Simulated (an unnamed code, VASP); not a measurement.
# Two plane-wave programs on Mg2O

```
CELL_PARAMETERS angstrom
2.03675 0.00000 0.00000
0.00000 3.42524 0.00000
0.00000 0.00000 4.15316
ATOMIC_POSITIONS crystal
Mg 0.00000 0.00000 0.74415
Mg 0.00000 0.50000 0.00000
O 0.00000 0.00000 0.25585
```

Alike in both runs: task relaxation of cell and atoms; functional PBE; k mesh 8 × 6 × 4; occupations gaussian, width 0.1 eV; no spin polarisation.

|  | VASP | unnamed code |
| --- | --- | --- |
| version | VASP 6.6.1 | unnamed code |
| potentials or method | VASP PAW PBE potentials, release 64 (Mg_sv, O), cutoff 600 eV | scalar-relativistic, plane waves, PAW |
| valence electrons in the cell | 26 | 26 |

```csv
,VASP,unnamed code,unnamed code less VASP
"gap on the k mesh at the Fermi level, each at its own relaxed structure (eV)",none,none,-
relaxed volume (Å³/atom),13.25,21.19,+7.937
relaxed cell length with the largest relative difference (Å),3.997,5.544,+1.5471
```

A gap of «none» marks a metal or a gap that the smearing closes. One of these differences is far larger than is usual between the two programs; its cause wasn't traced.

The k mesh is coarse, so the values compare programs but aren't converged. Noted on VASP's run: the cutoff is short for stress, so the pressure is rough; the volume moved by over 15 % at a fixed basis, so the end points are rough.

Checking the settings:

There is a fault in the input of the VASP run above. ENCUT = 600 eV leaves little margin over the default cutoff (ENMAX) of the Mg_sv potential. An incomplete basis shows most in the stress, where it acts as a false pressure (Pulay stress), and so also in a relaxed cell. The usual choice for stresses is about 1.3 times the largest ENMAX.

The run was repeated with this line in the INCAR, and nothing else changed:

```
ENCUT = 650
```

|  | first run | second run |
| --- | --- | --- |
| relaxed volume per atom (Å³) | 13.25 | 14.55 |
| relaxed length of the first cell vector (Å) | 2.605 | 2.679 |
| relaxed length of the second cell vector (Å) | 3.817 | 3.671 |
| relaxed length of the third cell vector (Å) | 3.997 | 4.438 |

With the change the relaxed volume per atom grows by 1.30 Å³ (9.8 %). As far as this setting goes, the second run's values are the better ones. But the second run ends far from its input cell, whose plane waves it kept, so it should be relaxed again from there. The other settings and the input cell are as before, and weren't tested.

Both runs used VASP 6.6.1, the later one in a build with local bug fixes that don't change this comparison.

The programs were launched with these commands:

- VASP: `mpirun -np 1 vasp_std > vasp.out`
- unnamed code: `dft run input.yaml --threads 1 --pin off --max-ram 2560MiB --backend cpu --events-out ev --progress --plain --runs-dir out`
